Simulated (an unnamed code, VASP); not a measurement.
# ZrTeSe: VASP beside the unnamed code

Wanted: the spread between two codes on one cell, functional and k mesh. The cell is taken from a series of runs on this material, whose earlier steps may have relaxed, scaled, displaced or heated it; both programs get it as it stands.

Program: the unnamed code. Level of theory: plane waves, with VASP 6.6.1 beside it; PBE. Results are calculated unless marked as measured.

## (1) The structure

The cell holds 3 atoms: 1 Zr, 1 Se and 1 Te. Its edges and angles: a = 3.889 Å, b = 4.036 Å, c = 30.000 Å, α = 90.0°, β = 90.0°, γ = 118.8°. Vacuum lies along c.

## (2) VASP: zone-centre phonons, PBE, pair 1

Second derivatives magnify differences that forces hide, and they need a tight electronic threshold.

Lines of VASP's logs that name or quote its potential files are left out.

INCAR reads:

```
SYSTEM = ZrTeSe
PREC = Accurate
ENCUT = 500
EDIFF = 1E-08
NELM = 120
ISMEAR = 1
SIGMA = 0.2
LREAL = .FALSE.
ALGO = Normal
GGA = PE
NBANDS = 18
LASPH = .TRUE.
LORBIT = 11
LWAVE = .FALSE.
LCHARG = .FALSE.
ISIF = 2
LDIPOL = .TRUE.
IDIPOL = 3
DIPOL = 0.5 0.5 0.332
LVHAR = .TRUE.
IBRION = 8
GGA_COMPAT = .FALSE.
NELMDL = -8
KPAR = 2
```

POSCAR reads:

```
ZrTeSe
1.0
    3.8889826561      0.0000000000      0.0000000000
   -1.9444913281      3.5363556636      0.0000000000
    0.0000000000      0.0000000000     30.0000000000
Zr Se Te
1 1 1
Direct
    0.0009050004      0.0018100008      0.3368807664
    0.3292392187      0.6584784374      0.3844427310
    0.6698557809      0.3397115619      0.2753431692
```

KPOINTS reads:

```
Automatic mesh
0
Gamma
12 12 1
0 0 0
```

Potentials, in the order of the species: Zr_sv, Se and Te (PBE family, release 64).

Launch:

```console
mpirun -np 2 vasp_std
```

Numbers of over 12 decimals in the logs are rounded to 6 here.

The program printed:

```text
[banner, memory and clock lines left out]
running    2 mpi-ranks, on    1 nodes
 distrk:  each k-point on    1 cores,    2 groups
 distr:  one band on    1 cores,    1 groups

 POSCAR found type information on POSCAR ZrSeTe
 POSCAR found :  3 types and       3 ions
 LDA part: xc-table for (Slater+PW92), standard interpolation
 POSCAR, INCAR and KPOINTS ok, starting setup
 FFT: planning ... GRIDC
 FFT: planning ... GRID_SOFT
 FFT: planning ... GRID
 WAVECAR not read
 entering main loop
       N       E                     dE             d eps       ncg     rms          rms(c)
DAV:   1     0.180108483647E+03    0.18011E+03   -0.90063E+03  1916   0.905E+02
DAV:   2     0.180235373163E+01   -0.17831E+03   -0.17441E+03  2170   0.207E+02
DAV:   3    -0.186012161228E+02   -0.20404E+02   -0.20353E+02  2668   0.692E+01
DAV:   4    -0.200057902802E+02   -0.14046E+01   -0.14020E+01  2470   0.132E+01
DAV:   5    -0.200349221978E+02   -0.29132E-01   -0.29115E-01  2416   0.245E+00
DAV:   6    -0.200355941406E+02   -0.67194E-03   -0.67184E-03  2296   0.337E-01
DAV:   7    -0.200356112014E+02   -0.17061E-04   -0.17060E-04  2464   0.536E-02
DAV:   8    -0.200356119916E+02   -0.79020E-06   -0.78996E-06  2288   0.899E-03    0.116E+01
DAV:   9    -0.185490650026E+02    0.14865E+01   -0.63364E+00  1726   0.124E+01    0.545E+00
DAV:  10    -0.184929823807E+02    0.56083E-01   -0.77904E-01  2008   0.415E+00    0.227E+00
DAV:  11    -0.184807694982E+02    0.12213E-01   -0.12966E-01  2070   0.187E+00    0.787E-01
DAV:  12    -0.184805426724E+02    0.22683E-03   -0.12906E-02  2156   0.732E-01    0.266E-01
DAV:  13    -0.184798905870E+02    0.65209E-03   -0.14973E-03  2360   0.281E-01    0.113E-01
DAV:  14    -0.184795471173E+02    0.34347E-03   -0.53678E-04  2206   0.127E-01    0.576E-02
[...]
DAV:  23    -0.184798551665E+02   -0.60587E-05   -0.11033E-07  1894   0.911E-04    0.249E-04
DAV:  24    -0.184798603028E+02   -0.51364E-05   -0.14657E-07  1774   0.885E-04    0.195E-04
DAV:  25    -0.184798615724E+02   -0.12696E-05   -0.91655E-09  1752   0.284E-04    0.855E-05
DAV:  26    -0.184798634227E+02   -0.18503E-05   -0.49778E-08  1682   0.449E-04    0.122E-04
DAV:  27    -0.184798635594E+02   -0.13674E-06    0.47227E-10  1816   0.938E-05    0.492E-05
DAV:  28    -0.184798637559E+02   -0.19647E-06   -0.50270E-10  1548   0.101E-04    0.138E-05
DAV:  29    -0.184798637798E+02   -0.23878E-07    0.10473E-09  1376   0.337E-05    0.193E-05
DAV:  30    -0.184798637860E+02   -0.61775E-08    0.11288E-09  1124   0.133E-05
   1 F= -.18479864E+02 E0= -.18480810E+02  d E =0.283923E-02
 Linear response reoptimize wavefunctions to high precision
DAV:   1    -0.184798637935E+02   -0.74958E-08    0.11068E-09  1388   0.156E-05
DAV:   2    -0.184798637934E+02    0.50022E-10    0.11281E-09  1080   0.353E-06
DAV:   3    -0.184798637934E+02   -0.24556E-10    0.11373E-09  1026   0.161E-06
 Linear response DOF=           9
 Linear response progress:
  Degree of freedom:   1/  9
       N       E                     dE             d eps       ncg     rms          rms(c)
RMM:   1    -0.716461222820E+00   -0.71646E+00    0.33248E+00  2787   0.155E+01
RMM:   2    -0.666556618307E+00    0.49905E-01   -0.26412E-01  4333   0.312E+00    0.206E-01
RMM:   3    -0.668702649501E+00   -0.21460E-02   -0.39703E-02  4971   0.968E-01    0.855E-02
RMM:   4    -0.671170158920E+00   -0.24675E-02   -0.70423E-03  6498   0.323E-01    0.543E-02
RMM:   5    -0.671642796674E+00   -0.47264E-03   -0.86336E-04  6597   0.113E-01    0.225E-02
RMM:   6    -0.671626404956E+00    0.16392E-04   -0.14319E-04  6836   0.537E-02    0.277E-03
RMM:   7    -0.671600077664E+00    0.26327E-04   -0.36172E-05  7092   0.269E-02    0.175E-03
RMM:   8    -0.671595698480E+00    0.43792E-05   -0.14951E-05  7257   0.160E-02    0.972E-04
RMM:   9    -0.671602205573E+00   -0.65071E-05   -0.91424E-06  7269   0.104E-02    0.517E-04
RMM:  10    -0.671607565690E+00   -0.53601E-05   -0.63760E-06  7096   0.717E-03    0.142E-04
RMM:  11    -0.671608748291E+00   -0.11826E-05   -0.46414E-06  7353   0.534E-03    0.120E-04
RMM:  12    -0.671609096819E+00   -0.34853E-06   -0.35681E-06  7431   0.412E-03    0.149E-04
RMM:  13    -0.671607680759E+00    0.14161E-05   -0.28215E-06  7135   0.333E-03    0.223E-04
[...]
RMM:  10    -0.829602803777E-01   -0.21544E-06   -0.65651E-07  4038   0.112E-03    0.848E-05
RMM:  11    -0.829603772321E-01   -0.96854E-07    0.12561E-06  4083   0.619E-04    0.338E-05
RMM:  12    -0.829603231358E-01    0.54096E-07   -0.50842E-07  4098   0.359E-04    0.254E-05
RMM:  13    -0.829602786318E-01    0.44504E-07    0.27066E-07  4130   0.209E-04    0.909E-06
RMM:  14    -0.829603377222E-01   -0.59090E-07   -0.19724E-07  3957   0.134E-04    0.114E-05
RMM:  15    -0.829603255438E-01    0.12178E-07    0.84728E-08  4068   0.829E-05    0.368E-06
RMM:  16    -0.829603358025E-01   -0.10259E-07   -0.47368E-08  3958   0.554E-05    0.296E-06
RMM:  17    -0.829603404080E-01   -0.46055E-08    0.38482E-09  3999   0.386E-05    0.350E-06
 first order change of Fermi-energy   0.33254E+00
 force on displaced ion       2 direction 2 :   0.000  -3.800   0.335
 Linear response progress:
  Degree of freedom:   6/  9
       N       E                     dE             d eps       ncg     rms          rms(c)
[...]
RMM:  22    -0.105921875446E+00   -0.27994E-07    0.56697E-08  4021   0.265E-05    0.120E-06
RMM:  23    -0.105921916039E+00   -0.40593E-07   -0.37591E-09  3749   0.236E-05    0.726E-07
RMM:  24    -0.105921978612E+00   -0.62572E-07   -0.25361E-08  3545   0.225E-05    0.100E-06
RMM:  25    -0.105921998340E+00   -0.19728E-07   -0.77721E-08  3388   0.210E-05    0.417E-07
RMM:  26    -0.105922009261E+00   -0.10921E-07   -0.19135E-08  3019   0.205E-05    0.251E-07
RMM:  27    -0.105922022253E+00   -0.12992E-07   -0.81961E-09  2809   0.203E-05    0.159E-07
RMM:  28    -0.105922023466E+00   -0.12130E-08    0.20994E-09  2397   0.200E-05    0.129E-07
 first order change of Fermi-energy  -0.15355E+01
 force on displaced ion       2 direction 3 :  -0.000   0.365  -1.002
 Linear response progress:
  Degree of freedom:   7/  9
       N       E                     dE             d eps       ncg     rms          rms(c)
RMM:   1    -0.464866540740E-01   -0.46487E-01   -0.86463E-03  6615   0.813E-01
RMM:   2    -0.433196235611E-01    0.31670E-02   -0.59903E-03  5471   0.288E-01    0.676E-02
RMM:   3    -0.434607516546E-01   -0.14113E-03   -0.59600E-04  5621   0.958E-02    0.449E-02
RMM:   4    -0.435564743825E-01   -0.95723E-04   -0.14959E-04  6016   0.407E-02    0.300E-02
RMM:   5    -0.437194780579E-01   -0.16300E-03   -0.45450E-05  5472   0.313E-02    0.402E-03
RMM:   6    -0.437160102754E-01    0.34678E-05   -0.13689E-05  6210   0.112E-02    0.261E-03
RMM:   7    -0.437178007170E-01   -0.17904E-05   -0.32713E-06  6551   0.538E-03    0.831E-04
RMM:   8    -0.437165355692E-01    0.12651E-05   -0.22935E-06  6724   0.237E-03    0.444E-04
RMM:   9    -0.437170798048E-01   -0.54424E-06   -0.23388E-06  6688   0.132E-03    0.228E-04
RMM:  10    -0.437174739203E-01   -0.39412E-06    0.83056E-07  6870   0.722E-04    0.144E-04
RMM:  11    -0.437176824282E-01   -0.20851E-06   -0.40447E-07  6881   0.414E-04    0.359E-05
RMM:  12    -0.437177004688E-01   -0.18041E-07    0.34251E-07  7110   0.234E-04    0.172E-05
RMM:  13    -0.437177203631E-01   -0.19894E-07    0.16032E-08  7079   0.139E-04    0.106E-05
RMM:  14    -0.437177404757E-01   -0.20113E-07    0.15456E-07  7077   0.864E-05    0.350E-06
RMM:  15    -0.437177417473E-01   -0.12716E-08   -0.44387E-08  7129   0.545E-05    0.425E-06
 first order change of Fermi-energy  -0.11561E-02
 force on displaced ion       3 direction 1 :  -2.358  -0.004   0.001
 Linear response progress:
  Degree of freedom:   8/  9
       N       E                     dE             d eps       ncg     rms          rms(c)
RMM:   1    -0.477030494647E-01   -0.47703E-01   -0.75745E-03  3856   0.813E-01
RMM:   2    -0.443525911969E-01    0.33505E-02   -0.59890E-03  3114   0.292E-01    0.686E-02
RMM:   3    -0.445017000011E-01   -0.14911E-03   -0.56250E-04  3245   0.975E-02    0.461E-02
RMM:   4    -0.446011385553E-01   -0.99439E-04   -0.15251E-04  3499   0.412E-02    0.323E-02
RMM:   5    -0.447738993957E-01   -0.17276E-03   -0.45619E-05  3142   0.319E-02    0.484E-03
RMM:   6    -0.447763416922E-01   -0.24423E-05   -0.13979E-05  3675   0.118E-02    0.388E-03
RMM:   7    -0.447748687958E-01    0.14729E-05   -0.54916E-06  3776   0.584E-03    0.124E-03
RMM:   8    -0.447745202760E-01    0.34852E-06   -0.11682E-06  3948   0.281E-03    0.451E-04
RMM:   9    -0.447743899941E-01    0.13028E-06   -0.30960E-06  3955   0.153E-03    0.235E-04
RMM:  10    -0.447747333459E-01   -0.34335E-06    0.37465E-07  4071   0.856E-04    0.875E-05
RMM:  11    -0.447748215419E-01   -0.88196E-07   -0.83252E-07  4106   0.489E-04    0.573E-05
RMM:  12    -0.447749120533E-01   -0.90511E-07    0.10532E-07  4046   0.289E-04    0.158E-05
RMM:  13    -0.447748818374E-01    0.30216E-07   -0.36852E-07  4108   0.176E-04    0.172E-05
RMM:  14    -0.447749210827E-01   -0.39245E-07   -0.47130E-08  3995   0.111E-04    0.416E-06
RMM:  15    -0.447749342382E-01   -0.13156E-07   -0.14332E-07  4073   0.716E-05    0.445E-06
RMM:  16    -0.447749316892E-01    0.25490E-08    0.80624E-09  4051   0.470E-05    0.369E-06
 first order change of Fermi-energy   0.11539E-01
 force on displaced ion       3 direction 2 :   0.000  -2.293   0.334
 Linear response progress:
  Degree of freedom:   9/  9
       N       E                     dE             d eps       ncg     rms          rms(c)
RMM:   1    -0.856518230932E-01   -0.85652E-01   -0.38775E-02  4096   0.112E+00
RMM:   2    -0.722140040776E-01    0.13438E-01   -0.74988E-03  3298   0.398E-01    0.232E-01
RMM:   3    -0.700380425790E-01    0.21760E-02   -0.68023E-03  2875   0.255E-01    0.984E-02
RMM:   4    -0.696719311959E-01    0.36611E-03   -0.49602E-04  2821   0.111E-01    0.702E-02
RMM:   5    -0.697308650183E-01   -0.58934E-04   -0.15984E-04  3616   0.475E-02    0.534E-02
RMM:   6    -0.698215766099E-01   -0.90712E-04   -0.52130E-05  3482   0.303E-02    0.232E-02
RMM:   7    -0.699262299119E-01   -0.10465E-03   -0.26861E-05  3492   0.210E-02    0.433E-03
RMM:   8    -0.699754452451E-01   -0.49215E-04   -0.16134E-05  3884   0.990E-03    0.276E-03
RMM:   9    -0.700190274351E-01   -0.43582E-04   -0.18252E-06  3742   0.560E-03    0.244E-03
RMM:  10    -0.700380516796E-01   -0.19024E-04   -0.75777E-06  3763   0.345E-03    0.665E-04
RMM:  11    -0.700631272996E-01   -0.25076E-04   -0.47995E-06  3481   0.303E-03    0.147E-03
RMM:  12    -0.700652423808E-01   -0.21151E-05   -0.50095E-06  3938   0.136E-03    0.416E-04
RMM:  13    -0.700694138354E-01   -0.41715E-05   -0.20348E-06  3664   0.121E-03    0.432E-04
RMM:  14    -0.700697956736E-01   -0.38184E-06   -0.24645E-06  3759   0.833E-04    0.170E-04
[...]
RMM:  20    -0.700663175287E-01    0.48452E-07   -0.86729E-08  3944   0.424E-05    0.402E-06
RMM:  21    -0.700663281531E-01   -0.10624E-07   -0.69755E-08  3834   0.269E-05    0.316E-06
RMM:  22    -0.700663755263E-01   -0.47373E-07   -0.48686E-08  3991   0.179E-05    0.229E-06
RMM:  23    -0.700664431039E-01   -0.67578E-07   -0.20931E-08  3842   0.130E-05    0.605E-07
RMM:  24    -0.700664914064E-01   -0.48302E-07   -0.16695E-08  3901   0.103E-05    0.127E-06
RMM:  25    -0.700665391814E-01   -0.47775E-07   -0.81333E-09  3354   0.913E-06    0.363E-07
RMM:  26    -0.700665494922E-01   -0.10311E-07   -0.66959E-09  3102   0.799E-06    0.377E-07
RMM:  27    -0.700665514911E-01   -0.19989E-08    0.22472E-12  2707   0.761E-06    0.232E-07
 first order change of Fermi-energy  -0.52151E+00
 force on displaced ion       3 direction 3 :  -0.000   0.341  -1.738
 Linear response finished
```

OUTCAR, selected parts (step 2):

```text
ion  position               nearest neighbor table
   1  0.001  0.002  0.337-   2 2.70   2 2.70   2 2.73   3 2.94   3 2.94   3 2.98
   2  0.329  0.658  0.384-   1 2.70   1 2.70   1 2.73
   3  0.670  0.340  0.275-   1 2.94   1 2.94   1 2.98

  LATTYP: Found a base centered orthorhombic cell.
 ALAT       =     3.8889826561
 B/A-ratio  =     1.8186533478
 C/A-ratio  =     7.7140997152

 Subroutine GETGRP returns: Found  2 space group operations
 (whereof  2 operations were pure point group operations)

The static configuration has the point symmetry C_1h.

 Found     43 irreducible k-points:

   k-points           NKPTS =     43   k-points in BZ     NKDIM =     43   number of bands    NBANDS=     18

   dimension x,y,z NGX =    28 NGY =   30 NGZ =  224
   dimension x,y,z NGXF=    56 NGYF=   60 NGZF=  448

   ENCUT  =  500.0 eV  36.75 Ry    6.06 a.u.   7.09  7.36 54.70*2*pi/ulx,y,z

   NELECT =      24.0000    total number of electrons

 k-points in reciprocal lattice and weights: Automatic mesh
   0.00000000  0.00000000  0.00000000       0.007
   0.08333333  0.00000000  0.00000000       0.028
   0.16666667  0.00000000  0.00000000       0.028
   0.25000000 -0.00000000  0.00000000       0.028
   0.33333333  0.00000000  0.00000000       0.028
   0.41666667  0.00000000  0.00000000       0.028
   0.50000000 -0.00000000  0.00000000       0.014
   0.00000000  0.08333333  0.00000000       0.014
   0.08333333  0.08333333  0.00000000       0.028
[...]
0.16666667  0.41666667  0.00000000       0.014
   0.00000000  0.50000000  0.00000000       0.007

 dipolmoment           0.000000      0.000000     -0.004627 electrons x Angstroem

 average (electrostatic) potential at core
       1 -87.7620       2 -60.9714       3 -96.6355

  Total       -0.3541376     -1.9563758      0.0322942      0.0000000     -0.0025774      0.0000000
  in kB       -1.3752111     -7.5971319      0.1254071      0.0000000     -0.0100089      0.0000000
  external PRESSURE =      -2.9489787 kB  Pullay stress =       0.0000000 kB

  energy-cutoff  :      500.00
  volume of cell :      412.58
      direct lattice vectors                 reciprocal lattice vectors
     3.888982656  0.000000000  0.000000000     0.257136657  0.141388494  0.000000000
    -1.944491328  3.536355664  0.000000000     0.000000000  0.282776987  0.000000000
     0.000000000  0.000000000 30.000000000     0.000000000  0.000000000  0.033333333

 POSITION                                       TOTAL-FORCE (eV/Angst)
 -----------------------------------------------------------------------------------
     -0.00000      0.00640     10.10642        -0.000000      0.000782     -0.000999
     -0.00000      2.32861     11.53328         0.000000     -0.001489      0.013677
      1.94449      1.20134      8.26030        -0.000000      0.000707     -0.012678
 -----------------------------------------------------------------------------------
    total drift:                               -0.000002      0.000139     -0.000107

 Eigenvectors and eigenvalues of the dynamical matrix
 ----------------------------------------------------

   1 f  =    9.718774 THz    61.064861 2PiTHz  324.183419 cm-1    40.193603 meV
             X         Y         Z           dx          dy          dz
     -0.000000  0.006401 10.106423    -0.000000    0.025479   -0.981601
     -0.000000  2.328614 11.533282     0.000000   -0.015823    0.141983
      1.944491  1.201341  8.260295     0.000000   -0.009024    0.123771

   2 f  =    4.470470 THz    28.088793 2PiTHz  149.118834 cm-1    18.488371 meV
             X         Y         Z           dx          dy          dz
     -0.000000  0.006401 10.106423    -0.000000    0.086092    0.016093
     -0.000000  2.328614 11.533282     0.000000   -0.175122    0.687429
      1.944491  1.201341  8.260295    -0.000000    0.065631   -0.696273

   3 f  =    4.080731 THz    25.639987 2PiTHz  136.118521 cm-1    16.876538 meV
             X         Y         Z           dx          dy          dz
     -0.000000  0.006401 10.106423    -0.487399    0.000000    0.000000
     -0.000000  2.328614 11.533282     0.837649   -0.000000   -0.000000
      1.944491  1.201341  8.260295    -0.246551    0.000000    0.000000

   4 f  =    4.044223 THz    25.410602 2PiTHz  134.900753 cm-1    16.725554 meV
             X         Y         Z           dx          dy          dz
     -0.000000  0.006401 10.106423     0.000000    0.491258    0.025959
     -0.000000  2.328614 11.533282    -0.000000   -0.815051   -0.126787
      1.944491  1.201341  8.260295     0.000000    0.226285    0.162492

   5 f  =    2.617183 THz    16.444246 2PiTHz   87.299828 cm-1    10.823794 meV
             X         Y         Z           dx          dy          dz
     -0.000000  0.006401 10.106423    -0.674803    0.000000    0.000000
     -0.000000  2.328614 11.533282    -0.182145    0.000000    0.000000
      1.944491  1.201341  8.260295     0.715167   -0.000000    0.000000

   6 f  =    2.594440 THz    16.301345 2PiTHz   86.541192 cm-1    10.729735 meV
             X         Y         Z           dx          dy          dz
     -0.000000  0.006401 10.106423     0.000000    0.666183    0.026663
     -0.000000  2.328614 11.533282     0.000000    0.197888    0.038289
      1.944491  1.201341  8.260295    -0.000000   -0.717532    0.003384

   7 f/i=    0.002369 THz     0.014884 2PiTHz    0.079017 cm-1     0.009797 meV
             X         Y         Z           dx          dy          dz
     -0.000000  0.006401 10.106423     0.554151   -0.000000   -0.000000
     -0.000000  2.328614 11.533282     0.514945   -0.000000    0.000000
      1.944491  1.201341  8.260295     0.654025   -0.000000   -0.000000

   8 f/i=    0.003357 THz     0.021092 2PiTHz    0.111973 cm-1     0.013883 meV
             X         Y         Z           dx          dy          dz
     -0.000000  0.006401 10.106423    -0.000000   -0.552661   -0.000029
     -0.000000  2.328614 11.533282    -0.000000   -0.515101    0.000212
      1.944491  1.201341  8.260295    -0.000000   -0.655162   -0.000327

   9 f/i=    4.171224 THz    26.208572 2PiTHz  139.137047 cm-1    17.250787 meV
             X         Y         Z           dx          dy          dz
     -0.000000  0.006401 10.106423    -0.000000    0.037017   -0.186590
     -0.000000  2.328614 11.533282     0.000000   -0.016897   -0.699815
      1.944491  1.201341  8.260295     0.000000   -0.017815   -0.688091

 ELASTIC MODULI CONTR FROM IONIC RELAXATION (kBar)
 Direction    XX          YY          ZZ          XY          YZ          ZX
 --------------------------------------------------------------------------------
 XX         -77.4765    -49.2600   -105.1849      0.0000     40.5305     -0.0000
 YY         -49.2600    -63.5615    -98.3980      0.0000    -23.4439      0.0000
 ZZ        -105.1849    -98.3980   -175.6024      0.0000      6.1818     -0.0000
 XY           0.0000      0.0000      0.0000    -19.4268      0.0000     39.7991
 YZ          40.5305    -23.4439      6.1818      0.0000   -105.3994      0.0000
 ZX          -0.0000      0.0000     -0.0000     39.7991      0.0000    -86.2373
 --------------------------------------------------------------------------------

 vacuum level on the upper side and lower side of the slab         2.151         2.212
```

Energies printed during the response cycles are not total energies of the cell.

## Rerun: the dipole correction in a response run

The input of VASP's phonon run in step 2 combines linear response (IBRION = 8) with the dipole correction (LDIPOL). VASP doesn't warn of that, but in this version the combination can spoil the modes that move atoms along the normal. The modes show it: a free slab can be moved in any direction at no cost, so three of them must be zero, yet only two lie within 10 cm⁻¹ of zero.

The rerun leaves the dipole correction out. Changes to INCAR:

```diff
-LDIPOL = .TRUE.
-IDIPOL = 3
-DIPOL = 0.5 0.5 0.332
-LVHAR = .TRUE.
-KPAR = 2
+KPAR = 16
```

KPAR shares the k points among the ranks. The runs of the test:

| run | LDIPOL |
| --- | --- |
| first run | on |
| rerun | off |
| finite displacements | on |

The modes in cm⁻¹, with imaginary ones negative and each column sorted, so that a row need not be the same vibration throughout:

| no. | first run | rerun | finite displacements |
| --- | --- | --- | --- |
| 1 | -139.1 | -0.1 | -0.1 |
| 2 | -0.1 | -0.1 | 0.0 |
| 3 | -0.1 | 0.0 | 0.0 |
| 4 | 86.5 | 85.7 | 85.8 |
| 5 | 87.3 | 87.5 | 87.3 |
| 6 | 134.9 | 134.5 | 134.5 |
| 7 | 136.1 | 136.2 | 136.1 |
| 8 | 149.1 | 150.0 | 150.0 |
| 9 | 324.2 | 223.7 | 224.0 |

Finite displacements (IBRION = 6) are an independent check, and do work with the dipole correction. Row by row, the rerun and that check differ by at most 0.3 cm⁻¹. The first run was on 2 MPI ranks of Intel Xeon 6975P-C (Granite Rapids), shared host. The new runs used another build of VASP 6.6.1, on 16 MPI ranks of AMD EPYC (Zen 4) in a virtual machine, shared host.

Row by row, the first run and the rerun differ most at no. 1 (-139.1 against -0.1 cm⁻¹) and no. 9 (324.2 against 223.7 cm⁻¹). These values supersede the first ones. Other numbers and conclusions above still rest on the first settings, and may be off too.

(Part 1 of 2 ends here.)

[Lines on the potential files, build, host, timing and source positions are cut from VASP's logs without a mark.]

[Logs are printed without paths, hosts, clocks, repeated set-up lines and the standing remarks that a program may print on its own settings, such as how far it seeks lower states.]

[Hosts, paths, dates, database ids (printed as entryN), source tags and the programs' standing remarks are cut or masked in the printed files.]

[VASP runs that did not converge can be left out without a line of their own.]
